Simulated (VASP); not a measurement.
# PtRh2 (Rh-Pt-Rh stack, 111 layers) in VASP: vibrations by perturbation theory with PBE

Aim: the vibrations by perturbation theory of PtRh2 (Rh-Pt-Rh stack, 111 layers) with PBE.

All numbers are computed with VASP 6.6.1; they aren't measurements. Logs are shortened: lines on timing, memory, paths and dates and some standing lists are left out, and cuts for length are marked.

## Step 1: The cell of the first run

The cell holds a slab with vacuum, 3 atoms: a = 2.702 Å, b = 2.702 Å, c = 32.853 Å, α = 90.00°, β = 90.00°, γ = 120.00°.

## Step 2: Vibrations by perturbation theory, PBE

INCAR

```
ALGO = Normal
DIPOL = 0.5 0.5 0.236
EDIFF = 1E-8
ENCUT = 520
GGA = PE
IBRION = 8
IDIPOL = 3
ISIF = 2
ISMEAR = 1
LASPH = True
LCHARG = False
LDIPOL = True
LREAL = False
LWAVE = False
NBANDS = 27
NELM = 80
NSW = 1
PREC = Accurate
SIGMA = 0.2
```

KPOINTS

```
k-points
0
Gamma
  6 6 1
```

POSCAR

```
PtRh2
1.0
    2.7022352693      0.0000000000      0.0000000000
   -1.3511176346      2.3402043902      0.0000000000
    0.0000000000      0.0000000000     32.8528545601
Rh Pt
2 1
Direct
    0.0000000000      0.0000000000      0.1680407897
    0.6666666667      0.3333333333      0.3045644133
    0.3333333333      0.6666666667      0.2363026015
```

Potentials or basis: VASP PAW PBE potentials, release 64 (Rh_pv, Pt).

The run is started by

```
cat potpaw_PBE.64/Rh_pv/POTCAR potpaw_PBE.64/Pt/POTCAR > POTCAR
mpirun -np 1 vasp_std > vasp.out
```

OUTCAR:

```text
EDIFF = 1E-8
   ENCUT = 520
   GGA = PE
   IBRION = 8
   ISIF = 2
   ISMEAR = 1
   LASPH = True
   LREAL = False
   NELM = 80
   NSW = 1
   PREC = Accurate

 ion  position               nearest neighbor table
   1  0.000  0.000  0.168-   3 2.73   3 2.73   3 2.73
   2  0.667  0.333  0.305-   3 2.73   3 2.73   3 2.73
   3  0.333  0.667  0.236-   1 2.73   2 2.73   2 2.73   1 2.73   1 2.73   2 2.73

  LATTYP: Found a hexagonal cell.
 ALAT       =     2.7022352693
 C/A-ratio  =    12.1576588587

  Lattice vectors:

 A1 = (   2.7022352693,   0.0000000000,   0.0000000000)
 A2 = (  -1.3511176346,   2.3402043902,   0.0000000000)
 A3 = (   0.0000000000,   0.0000000000,  32.8528545601)

Analysis of symmetry for initial positions (statically):
=====================================================================
 Subroutine PRICEL returns:
 Original cell was already a primitive cell.

 Routine SETGRP: Setting up the symmetry group for a
 hexagonal supercell.

 Subroutine GETGRP returns: Found 12 space group operations
 (whereof  6 operations were pure point group operations)
 out of a pool of 24 trial point group operations.

The static configuration has the point symmetry C_3v.
 The point group associated with its full space group is D_3d.

Analysis of symmetry for dynamics (positions and initial velocities):
=====================================================================
 Subroutine PRICEL returns:
 Original cell was already a primitive cell.

 Routine SETGRP: Setting up the symmetry group for a
 hexagonal supercell.

 Subroutine GETGRP returns: Found 12 space group operations
 (whereof  6 operations were pure point group operations)
 out of a pool of 24 trial point group operations.

The dynamic configuration has the point symmetry C_3v.
 The point group associated with its full space group is D_3d.

 Subroutine INISYM returns: Found 12 space group operations
 (whereof  6 operations are pure point group operations),
 and found     1 'primitive' translations

----------------------------------------------------------------------------------------

                                     Primitive cell

  volume of cell :     207.7543

  direct lattice vectors                    reciprocal lattice vectors
     2.702235269  0.000000000  0.000000000     0.370064003  0.213656552  0.000000000
    -1.351117635  2.340204390  0.000000000     0.000000000  0.427313103  0.000000000
     0.000000000  0.000000000 32.852854560     0.000000000  0.000000000  0.030438755

  length of vectors
     2.702235269  2.702235269 32.852854560     0.427313103  0.427313103  0.030438755

  position of ions in fractional coordinates (direct lattice)
     0.000000000  0.000000000  0.168040790
     0.666666667  0.333333333  0.304564413
     0.333333333  0.666666667  0.236302602

  ion indices of the primitive-cell ions
   primitive index   ion index
                 1           1
                 2           2
                 3           3

[... 87 lines left out ...]
  volume of cell :      207.75
 maximum number of plane-waves:      5661
 NGX is ok and might be reduce to    20
   NGX =  9   NGY =  9   NGZ =123

 dipolmoment           0.000000      0.000000     -0.000005 electrons x Angstroem

--------------------------------------- Ionic step        1  -------------------------------------------

 number of electron      40.0000000 magnetization

 dipolmoment           0.000000      0.000000      0.000002 electrons x Angstroem

 Free energy of the ion-electron system (eV)
  ---------------------------------------------------
  ext. energy  EPLUGINS =         0.00000000
  ---------------------------------------------------
  free energy    TOTEN  =       -18.86188315 eV

  energy without entropy =      -18.86104218  energy(sigma->0) =      -18.86160283

 E-fermi :  -1.6148     XC(G=0):  -3.4125

 val. band max:       -1.6217576422   @ k =   0.5000  -0.0000   0.0000
 cond. band min:      -1.5894270118   @ k =   0.3333   0.0000   0.0000
 fundamental gap:      0.0323306305
 Fermi energy:        -1.6148178037

 k-point     1 :       0.0000    0.0000    0.0000
  band No.  band energies     occupation
      1     -47.7178      2.00000
      2     -47.7141      2.00000
      3     -47.6324      2.00000
      4     -47.6324      2.00000
      5     -47.6322      2.00000
      6     -47.6322      2.00000
[... 199 lines left out ...]
     26       7.3953      0.00000
     27       7.3953      0.00000

------------------------ aborting loop because EDIFF is reached ----------------------------------------

 vacuum level on the upper side and lower side of the slab       (xc-potential included)        -0.022        -0.022

  FORCE on cell =-STRESS in cart. coord.  units (eV):
  Direction    XX          YY          ZZ          XY          YZ          ZX
  --------------------------------------------------------------------------------------
  -------------------------------------------------------------------------------------
  Total       -0.0197667     -0.0197667     -0.1579078     -0.0000000     -0.0000000      0.0000000
  in kB       -0.1524382     -0.1524382     -1.2177664     -0.0000000     -0.0000000      0.0000000
  external PRESSURE =      -0.5075476 kB  Pullay stress =       0.0000000 kB

 VOLUME and BASIS-vectors are now :
 -----------------------------------------------------------------------------
  energy-cutoff  :      520.00
  volume of cell :      207.75
      direct lattice vectors                 reciprocal lattice vectors
     2.702235269  0.000000000  0.000000000     0.370064003  0.213656552  0.000000000
    -1.351117635  2.340204390  0.000000000     0.000000000  0.427313103  0.000000000
     0.000000000  0.000000000 32.852854560     0.000000000  0.000000000  0.030438755

 POSITION                                       TOTAL-FORCE (eV/Angst)
 -----------------------------------------------------------------------------------
      0.00000      0.00000      5.52062        -0.000000      0.000000      0.027823
      1.35112      0.78007     10.00581         0.000000     -0.000000     -0.027823
     -0.00000      1.56014      7.76321         0.000000     -0.000000      0.000000
 -----------------------------------------------------------------------------------
    total drift:                               -0.000000      0.000000      0.000290

  FREE ENERGIE OF THE ION-ELECTRON SYSTEM (eV)
  ---------------------------------------------------
  free  energy   TOTEN  =       -18.8618831517 eV

  energy  without entropy=      -18.8610421780  energy(sigma->0) =      -18.86160283

[... ionic steps 2 to 9 ...]

--------------------------------------- Ionic step       10  -------------------------------------------

------------------------ aborting loop because EDIFF is reached ----------------------------------------

[... ionic steps 11 to 11 ...]

--------------------------------------- Ionic step       12  -------------------------------------------

 Free energy of the ion-electron system (eV)
  ---------------------------------------------------
  ---------------------------------------------------
  free energy    TOTEN  =        -0.31368401 eV

  energy without entropy =       -0.31368384

------------------------ aborting loop because EDIFF is reached ----------------------------------------

 INTERNAL STRAIN TENSOR  FOR ION    3  DIRECTION 3   (eV/Angst):
 -----------------------------------------------------------------------------
    -2.26955 -0.00000  0.00000
    -0.00000 -2.26955 -0.00000
     0.00000  0.00000 -2.14120

 INTERNAL STRAIN TENSOR FOR ION    3 for displacements in x,y,z  (eV/Angst):
          X           Y           Z          XY          YZ          ZX
  --------------------------------------------------------------------------------
  x     0.00000     0.00000     0.00000     0.00000     0.00000     0.00000
  y     0.00000     0.00000     0.00000     0.00000     0.00000    -0.00000
  z     0.00000     0.00000    -0.00000     0.00000     0.00000     0.00000

 SECOND DERIVATIVES (NOT SYMMETRIZED)
 ------------------------------------
               1X          1Y          1Z          2X          2Y          2Z          3X          3Y          3Z
  1X    -1.704501   -0.000000   -0.000000   -0.547132   -0.000000   -0.000000    2.251633    0.000000    0.000000
  1Y    -0.000000   -1.704501    0.000000   -0.000000   -0.547132    0.000000    0.000000    2.251633    0.000000
  1Z     0.000000    0.000000  -19.316719   -0.000000   -0.000000  -12.723095    0.000000    0.000000   32.039814
  2X    -0.547132   -0.000000   -0.000000   -1.704501   -0.000000   -0.000000    2.251633    0.000000    0.000000
  2Y    -0.000000   -0.547132    0.000000   -0.000000   -1.704501    0.000000    0.000000    2.251633    0.000000
  2Z    -0.000000   -0.000000  -12.723095    0.000000    0.000000  -19.316719    0.000000    0.000000   32.039814
  3X     2.257099    0.000000    0.000000    2.257099    0.000000    0.000000   -4.514199   -0.000000    0.000000
  3Y     0.000000    2.257099    0.000000    0.000000    2.257099   -0.000000   -0.000000   -4.514199    0.000000
  3Z    -0.000000    0.000000   -1.090035   -0.000000    0.000000   -1.090035    0.000000    0.000000    2.180071

 Eigenvectors and eigenvalues of the dynamical matrix
 ----------------------------------------------------

   1 f  =    9.552818 THz    60.022123 2PiTHz  318.647697 cm-1    39.507261 meV
             X         Y         Z           dx          dy          dz
      0.000000  0.000000  5.520620    -0.000000    0.000000   -0.656158
      1.351118  0.780068 10.005810    -0.000000    0.000000   -0.656158
     -0.000000  1.560136  7.763215     0.000000   -0.000000    0.372710
[... 43 lines left out ...]
   9 f/i=    4.230071 THz    26.578323 2PiTHz  141.099996 cm-1    17.494162 meV
             X         Y         Z           dx          dy          dz
      0.000000  0.000000  5.520620    -0.000000   -0.000000    0.263545
      1.351118  0.780068 10.005810    -0.000000   -0.000000    0.263545
     -0.000000  1.560136  7.763215    -0.000000   -0.000000    0.927948

--------------------------------------------------------------------------------------------------------

 ELASTIC MODULI CONTR FROM IONIC RELAXATION (kBar)
 Direction    XX          YY          ZZ          XY          YZ          ZX
 --------------------------------------------------------------------------------
 XX         -65.1083    -56.5065   -138.6660     -0.0000     16.0417      0.0000
 YY         -56.5065    -65.1083   -138.6660     -0.0000    -16.0417     -0.0000
 ZZ        -138.6660   -138.6660   -316.2160     -0.0000     -0.0000     -0.0000
 XY          -0.0000     -0.0000     -0.0000     -4.3009     -0.0000      7.2748
 YZ          16.0417    -16.0417     -0.0000     -0.0000    -59.8337     -0.0000
 ZX           0.0000     -0.0000     -0.0000      7.2748     -0.0000    -12.3051
 --------------------------------------------------------------------------------

 vacuum level on the upper side and lower side of the slab         3.432         3.432
```

It took 13 min on 1 thread of Intel Xeon Platinum 8375C at 2.90GHz (Ice Lake), shared host; peak memory 0.53 GiB.

Results:

```
Highest phonon frequency at Γ, LO-TO splitting left out : 319 cm⁻¹
Most unstable mode                                      : 141i cm⁻¹
```

Phonon frequencies in cm⁻¹ (negative: imaginary):
```tsv
q point	frequencies
(0.000, 0.000, 0.000)	-141 0 0 55 55 111 111 132 319
```

Caveat: the k points lie up to 0.45 Å⁻¹ apart; some modes are imaginary; spin-orbit coupling is left out, which moves the levels of the heavy elements.

A closer look at the VASP input:

There is a fault in the input of the VASP run above. The input combines linear response with the dipole correction (LDIPOL). VASP 6.6.1 accepts that, but its response along the slab's normal is then wrong, which can show as a false mode. The response step should run without the correction, or use finite differences.

The run was repeated with DIPOL, IDIPOL and LDIPOL removed from the response step, and nothing else changed.

|  | first run | second run |
| --- | --- | --- |
| lowest mode of the calculated cell (cm⁻¹) | -141 | 0 |
| highest mode of the calculated cell (cm⁻¹) | 319 | 198 |

A negative frequency stands for an imaginary one. With the change the lowest mode rises by 141 cm⁻¹ and the highest mode falls by 121 cm⁻¹ (38 %). As far as this setting goes, the second run's values are the better ones. The other settings and the input cell are as before, and weren't tested.

Both runs used VASP 6.6.1, the later one in a build with local bug fixes that don't change this comparison. The second took 22 min on one core of an Intel Xeon Platinum 8375C, on a shared host.
